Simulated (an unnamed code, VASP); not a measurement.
# BAs in two plane-wave programs, part 2 of 2

Wanted: the spread between two codes on one cell, functional and k mesh. The cell is taken from a series of runs on this material, whose earlier steps may have relaxed, scaled, displaced or heated it; both programs get it as it stands.

VASP 6.6.1 and the unnamed code.

So far: The starting structure; VASP: dielectric response, r2SCAN.

## 3. The unnamed code: dielectric response, r2SCAN

Level of this step: the unnamed code beside VASP: Kohn-Sham DFT, plane waves, r2SCAN (unnamed code).

The unnamed code runs on its default PAW (the set named soft_2) files.

The same cell, functional and mesh now go to the unnamed code, which takes its cutoff from its data sets.

File input.yaml:

```yaml
crystal:
  lattice:
    - [0.0, 2.3885, 2.3885]
    - [2.3885, 0.0, 2.3885]
    - [2.3885, 2.3885, 0.0]
  atoms:
    - { symbol: B, position: [0.0, 0.0, 0.0] }
    - { symbol: As, position: [0.25, 0.25, 0.25] }
kpoints:
  mp_grid: { grid: [8, 8, 8] }
hamiltonian:
  xc: r2scan
scf:
  occupations: { method: fixed }
dielectric: {}
```

Command:

```console
$ dft run input.yaml --threads 3 --pin off --max-ram 92160MiB --backend cuda --devices 1 --max-vram 13GiB --events-out ev --progress --plain --runs-dir out
```

Numbers of over 12 decimals in the logs are rounded to 6 here.

Log:

```text
GPUs: using 1 of 1 available (devices: 1).
Engine: dft, x86_64-unknown-linux-gnu
Pseudopotentials: kind: paw
Pseudopotential: B, paw, valence charge 3, recommended cutoff 500 eV (meta_gga), B.paw
Pseudopotential: As, paw, valence charge 15, recommended cutoff 500 eV (meta_gga), As.paw
Functional definition: r2SCAN
  parameter k0 = 0.174
  parameter k1 = 0.065
  parameter a1 = 4.9479
  exchange = r2scan_x(k0 = k0, k1 = k1, a1 = a1)
  correlation = r2scan_c
device memory: the entry about to start is reckoned to put 1.5 GiB on a device that reports 53.5 GiB free (of which the cap on the GPU budget leaves the run 13.0 GiB)
GPU FFT provider: cuFFT
GPU libraries: cuBLAS 13.8.2, cuFFT 12.4.0, cuSOLVER 12.3.4
Crystal: 2 atoms, lattice volume = 27.252 Å³
Basis set: ecut = 500 eV, 701 PW (Γ), exchange–correlation on 100×100×100 points (64 copies of the dense FFT grid, shifted against one another)
Bands: 13, of which v1, the nominal top of the filled ones, is band 9 counted from 1 (8 counted from 0)
Symmetry: 24 space group operations
k-points: 95 of 512 (irreducible under 4 space group operations, time reversal used)
Non-local potential: B, projectors of the file, l = 0: 2, l = 1: 2, l = 2: 1
Non-local potential: As, projectors of the file, l = 0: 2, l = 1: 2, l = 2: 3, l = 3: 1
PAW form: soft (Blöchl's): semilocal exchange-correlation on the pseudo side does not see the compensation charge
PAW frozen core: B, regenerated for the run's functional (the file was generated under x = pbe(κ = 0.804, μ = 0.219515), c = pbe(β = 0.066725))
PAW frozen core: As, regenerated for the run's functional (the file was generated under x = pbe(κ = 0.804, μ = 0.219515), c = pbe(β = 0.066725))
PAW one-centre angular grid: B, 302 points (default); XC on 160 Gauss nodes
PAW one-centre angular grid: As, 590 points (default); XC on 160 Gauss nodes
Initial density: superposition of atomic densities (neutral atoms: chi_scale 0, normalization atom), corrected by the library's trained network
Initial wavefunctions: pseudopotential atomic-orbital guess
GPU buffer pool allocated for 15625 grid points (all kernels)
GPU transforms: local potential and band sums: pruned to the plane-wave sphere, on 25×25×25
Functional: x = r2scan, c = r2scan; τ floored in thin density (d = 2e-4 eV/Å³)
SCF iter   1: F=—  HF=-5021.314727 eV  |F-HF|=—  |Δ(HF+E_count)|=         —  Δρ=5.90e-3  dr2=1.04e-2  dr2_τ=9.55e-2  ethr=1.77e-3  ⟨swp⟩=4.2  Hψ=6238  notcnv=0  defer=129
preconditioner: auto → none  [insulator: Δε(μ)=1.351 eV  Ē_g=13.196 eV  n_scr=8 (ndim 8)  ℏωp=20.1 eV  f_vac=0.000  ε∞_Penn≈3.3]
SCF iter   2: F=—  HF=-5021.339192 eV  |F-HF|=—  |Δ(HF+E_count)|=   2.45e-2  Δρ=2.42e-3  dr2=8.52e-4  dr2_τ=1.14e-4  ethr=5.80e-5  ⟨swp⟩=2.2  Hψ=3072  notcnv=0  defer=175
SCF iter   3: F=—  HF=-5021.339284 eV  |F-HF|=—  |Δ(HF+E_count)|=   9.22e-5  Δρ=1.31e-3  dr2=2.09e-4  dr2_τ=3.18e-6  ethr=4.73e-6  ⟨swp⟩=3.0  Hψ=2287  notcnv=0  defer=179
SCF iter   4: F=—  HF=-5021.339351 eV  |F-HF|=—  |Δ(HF+E_count)|=   6.63e-5  Δρ=1.49e-4  dr2=2.86e-6  dr2_τ=1.20e-7  ethr=1.16e-6  ⟨swp⟩=1.9  Hψ=1380  notcnv=0  defer=164
SCF iter   5: F=—  HF=-5021.339366 eV  |F-HF|=—  |Δ(HF+E_count)|=   1.52e-5  Δρ=2.16e-5  dr2=5.58e-8  dr2_τ=2.15e-9  ethr=1.59e-8  ⟨swp⟩=2.3  Hψ=1505  notcnv=0  defer=16
SCF iter   6: F=—  HF=-5021.339366 eV  |F-HF|=—  |Δ(HF+E_count)|=   4.66e-9  Δρ=7.15e-6  dr2=9.65e-9  dr2_τ=3.07e-10  ethr=3.10e-10  ⟨swp⟩=2.1  Hψ=2099  notcnv=0  defer=17
SCF iter   7: F=—  HF=-5021.339366 eV  |F-HF|=—  |Δ(HF+E_count)|=   3.42e-9  Δρ=1.19e-6  dr2=3.88e-10  dr2_τ=1.24e-11  ethr=5.36e-11  ⟨swp⟩=2.0  Hψ=1592  notcnv=0  defer=17
SCF iter   8: F=-5021.339366 eV  HF=-5021.339366 eV  |F-HF|=1.82e-12  |Δ(HF+E_count)|=  1.07e-10  Δρ=2.04e-7  dr2=1.19e-11  dr2_τ=5.49e-13  ethr=1.00e-12  ⟨swp⟩=4.7  Hψ=4058  notcnv=0
SCF 1 converged in 8 iterations: F = -5021.339366 eV  dr2 = 1.19e-11
  greatest PAW one-centre occupation: 0.999 electrons in one spin orbital (limit 2), on the As atom at site 1 (counted from 0), in its partial waves of l = 2
the response reads at least the filled bands of the reference SCF and the lowest empty band at each k-point, and that SCF's band table does not vouch for those bands. The notice of the band table in this run's record says why
device memory: the entry about to start is reckoned to put 0.1 GiB on a device that reports 53.5 GiB free (of which the cap on the GPU budget leaves the run 13.0 GiB)
device memory: the entry about to start is reckoned to put 1.3 GiB on a device that reports 53.4 GiB free (of which the cap on the GPU budget leaves the run 13.0 GiB)
DFPT response loops at Γ: preconditioner auto → none (the input reference at scf.mixing.eps_inf says where Resta's filter doesn't serve); β = 0.50; Broyden in place of MSR1
── the response to a field inside a basis, on 8×8×8 k-points: an SCF that follows is theirs, and a resumed run solves both again ──
device memory: the entry about to start is reckoned to put 0.2 GiB on a device that reports 56.8 GiB free (of which the cap on the GPU budget leaves the run 13.0 GiB)
GPU FFT provider: cuFFT
GPU libraries: cuBLAS 13.8.2, cuFFT 12.4.0, cuSOLVER 12.3.4
Bands: 10, of which v1, the nominal top of the filled ones, is band 9 counted from 1 (8 counted from 0)
k-points: 60 of 512 (irreducible under 6 space group operations, time reversal used)
Initial density: handed on by an earlier stage of this run
Initial wavefunctions: pseudopotential atomic-orbital guess (no wavefunctions were taken with the density)
GPU buffer pool allocated for 15625 grid points (all kernels)
GPU transforms: band sums: pruned to the plane-wave sphere, on 25×25×25
Eigensolver: Dense (60 Hₖ)
SCF iter   1: F=—  HF=-5021.341243 eV  |F-HF|=—  |Δ(HF+E_count)|=         —  Δρ=1.17e-4  dr2=2.08e-6  dr2_τ=6.58e-7  ethr=1.00e-1
preconditioner: auto → none  [insulator: Δε(μ)=1.716 eV  Ē_g=10.312 eV  n_scr=8 (ndim 8)  ℏωp=20.1 eV  f_vac=0.001  ε∞_Penn≈4.8]
SCF iter   2: F=—  HF=-5021.341245 eV  |F-HF|=—  |Δ(HF+E_count)|=   1.42e-6  Δρ=6.06e-5  dr2=3.56e-7  dr2_τ=7.89e-8  ethr=1.15e-8
SCF iter   3: F=-5021.341245 eV  HF=-5021.341245 eV  |F-HF|=7.09e-8  |Δ(HF+E_count)|=   5.19e-7  Δρ=1.76e-5  dr2=3.36e-8  dr2_τ=3.31e-9  ethr=1.98e-9
SCF 1 converged in 3 iterations: F = -5021.341245 eV  dr2 = 3.36e-8
device memory: the entry about to start is reckoned to put 0.1 GiB on a device that reports 56.7 GiB free (of which the cap on the GPU budget leaves the run 13.0 GiB)
device memory: the entry about to start is reckoned to put 1.3 GiB on a device that reports 57.4 GiB free (of which the cap on the GPU budget leaves the run 13.0 GiB)
DFPT response loops at Γ: mixed as the last ones told, above
SCF converged after 8 iterations
Free energy (F): -5021.339366 eV
Harris-Foulkes:  -5021.339366 eV  (|F-HF|=1.82e-12)
Internal energy: -5021.339366 eV  (E = F + TS)
E sigma→0 (E₀):  -5021.339366 eV
Fermi energy:    11.038712 eV
--- Per-component energies (eV) ---
  E_band       = -222.637420
  E_kinetic    = 151.617239
  E_local      = -1694.362731  (includes V_loc(G=0)·N_el)
  E_nonlocal   = -657.623757
  E_hartree    = 941.120825
  E_xc         = -105.677114
  E_vxc        = -125.652830  (∫ρ·V_xc dr)
  E_paw        = -1929.162974  (= ΣΔE_a)
  E_vpaw       = 214.892714  (= ΣTr[D̂ρ^β])
  E_aug_tail   = -0.000007  (compensation charges beyond the density's cutoff)
  E_vtau       = 6.250349  (kinetic-family band-sum trace: ∫τ·v_τ [+ j·A + Jᵃ·Aᵃ] dr)
  E_ewald      = -1725.774997
  E_core_change = -1.475850  (= ΣΔE_core)
  E_smearing   = -0.000000  (= −TS)
  E_closure    = -0.000000  (closes the sum)
  Σ components = -5021.339366   (vs F -5021.339366, Δ=0.00e0)
--- Band table (eV; the first three rows and the last of 95) ---
  k-point 0: bands = [... 5 lower, -5.1259, 11.0387, 11.0387, 11.0387, 14.4802, 14.4802, 14.4802, 16.1578]
  k-point 1: bands = [... 5 lower, -4.8565, 8.9669, 10.5706, 10.5706, 14.7011, 15.0983, 15.0983, 17.4654]
  k-point 2: bands = [... 5 lower, -4.0718, 5.8434, 9.8139, 9.8139, 14.3906, 15.9556, 15.9556, 19.5753]
  k-point 94: bands = [... 5 lower, -0.4965, 2.4330, 5.3017, 5.6026, 16.7401, 17.5022, 18.2368, 18.4510]
--- Dielectric response (ions clamped): 3 representative field directions + reference, inside a basis on a mesh of 512 k-points (Σ response iterations 15) ---
  ε∞ (high-frequency dielectric tensor):
        9.302149     0.000000     0.000000
        0.000000     9.302149     0.000000
        0.000000     0.000000     9.302149
  Born effective charges Z* (e; rows j = field, columns β = displacement):
    site 0:
        -0.38475    0.00000   -0.00000
         0.00000   -0.38475   -0.00000
        -0.00000   -0.00000   -0.38475
    site 1:
         0.38475   -0.00000    0.00000
        -0.00000    0.38475    0.00000
         0.00000    0.00000    0.38475
  Z* charge neutrality: 6.839e-5 e pre-enforcement
  solved inside a basis spanned on kpoints, on 8×8×8 k-points, its susceptibility summed on 12×12×12: ε∞ is read to err by 3.2e-2, Z* by 1.5e-2 e (field_mesh: kpoints solves on kpoints); Z* is corrected for what the basis lacks
```

It took 26 s on 1 × NVIDIA H100 80GB HBM3 (shared by up to 6 runs) with 3 threads of AMD EPYC 7R13 (Zen 3), shared host; peak memory 1.4 GiB.

Reading the cycles: dr2 is the Hartree energy of the density residual (eV), the measure of convergence; HF is the Harris–Foulkes estimate of the energy, which meets the free energy F at convergence.

## 4. Side by side

Known differences besides the potentials themselves: VASP keeps PBE cores, the unnamed code makes them for the functional; fixed occupations in the unnamed code, narrow Gaussian smearing in VASP; VASP's response is taken on the typed mesh, the unnamed code refines its own for the field response alone; the data sets hold 18 valence electrons in the unnamed code (on its default PAW (the set named soft_2) files) and 8 in VASP; the cutoff is 500 eV in the unnamed code and 460 eV in VASP; VASP takes ε∞ from a finite field, the unnamed code from linear response. Total energies have different zeros and are not compared.

Compared:

| quantity | unnamed code | VASP | difference |
| --- | --- | --- | --- |
| ε∞ xx | 9.30 | 9.19 | +1.23 % |
| ε∞ yy | 9.30 | 9.19 | +1.23 % |
| ε∞ zz | 9.30 | 9.19 | +1.23 % |
| Born charge of B1 (mean of the diagonal) (e) | -0.38 | -0.41 | +0.03 |
| Born charge of As2 (mean of the diagonal) (e) | 0.38 | 0.41 | -0.03 |

## 5. What came out

```json
{
  "difference in ε∞ xx (dielectric response, r2SCAN)": "1.2 %"
}
```

What this shows: The difference in ε∞ xx is 1.2 % (dielectric response, r2SCAN), within the 5 % picked in this series as the mark of a large difference. The data sets hold unlike numbers of valence electrons (18 in the unnamed code and 8 in VASP), so part of the differences comes from the potentials. How closely two codes agree says nothing of how well the functional describes the real material.

## A check: the field's strength, and how tightly its response was converged

The run discussed here is shown in an earlier part, not in this one.

The log of VASP's dielectric run of BAs at r2SCAN has this warning:

```text
 -----------------------------------------------------------------------------
|                                                                             |
|           W    W    AA    RRRRR   N    N  II  N    N   GGGG   !!!           |
|           W    W   A  A   R    R  NN   N  II  NN   N  G    G  !!!           |
|           W    W  A    A  R    R  N N  N  II  N N  N  G       !!!           |
|           W WW W  AAAAAA  RRRRR   N  N N  II  N  N N  G  GGG   !            |
|           WW  WW  A    A  R   R   N   NN  II  N   NN  G    G                |
|           W    W  A    A  R    R  N    N  II  N    N   GGGG   !!!           |
|                                                                             |
|     One or more components of EFIELD_PEAD are too large for comfort. In     |
|     all probability, you are too near to the onset of Zener tunneling.      |
|                                                                             |
|          e |E dot A_1| =  0.00000 > 1/10, E_g/N_1 =  0.01726                |
|          e |E dot A_2| =  0.02388 > 1/10, E_g/N_2 =  0.01726                |
|          e |E dot A_3| =  0.02388 > 1/10, E_g/N_3 =  0.01726                |
|                                                                             |
|     Possible SOLUTIONS:                                                     |
|      ) Choose a smaller electric field.                                     |
|      ) Use a less dense grid of k-points.                                   |
|                                                                             |
 -----------------------------------------------------------------------------
```

A finite field only has a stable state while its potential drop over the cells that the k mesh samples stays well below the gap. This field is past VASP's margin for that.

The rerun applies a weaker field. A weak field changes the energy so little that EDIFF has to be far tighter too. Changes to INCAR:

```diff
-EDIFF = 1E-08
+EDIFF = 1E-11
-NELM = 120
+NELM = 500
+EFIELD_PEAD = 0.002 0.002 0.002
```

Before and after:

| run | field (eV/Å) | ε∞ xx |
| --- | --- | --- |
| first run | 0.01 | 9.189 |
| tighter thresholds | 0.01 | 9.170 |
| test | 0.004 | 9.169 |
| rerun | 0.002 | 9.169 |

The last two rows agree within 0.001 in ε∞, so these results are converged in this setting to about that. The warning on the field is gone from the rerun's log. The first run was on 2 MPI ranks of Intel Xeon Platinum 8375C at 2.90GHz (Ice Lake), shared host. The new runs used another build of VASP 6.6.1, on 2 MPI ranks of AMD EPYC (Zen 4) in a virtual machine, shared host.

ε∞ xx goes from 9.189 to 9.169 (-0.2 %). The second row already has most of that change, so it comes mainly from how the first run was converged. The other numbers above are still those of the first settings.

Beside the unnamed code, whose run is unchanged (differences are the unnamed code less VASP):

| quantity | unnamed code | VASP, first | VASP, rerun | difference, first | difference, rerun |
| --- | --- | --- | --- | --- | --- |
| ε∞ xx | 9.302 | 9.189 | 9.169 | +0.113 | +0.133 |
| mean Born charge of the first B (e) | -0.385 | -0.412 | -0.415 | +0.027 | +0.030 |
| mean Born charge of the first As (e) | 0.385 | 0.412 | 0.415 | -0.027 | -0.030 |

[Lines on the potential files, build, host, timing and source positions are cut from VASP's logs without a mark.]

[Logs are printed without paths, hosts, clocks, repeated set-up lines and the standing remarks that a program may print on its own settings, such as how far it seeks lower states.]

[Hosts, paths, dates, database ids (printed as entryN), source tags and the programs' standing remarks are cut or masked in the printed files.]
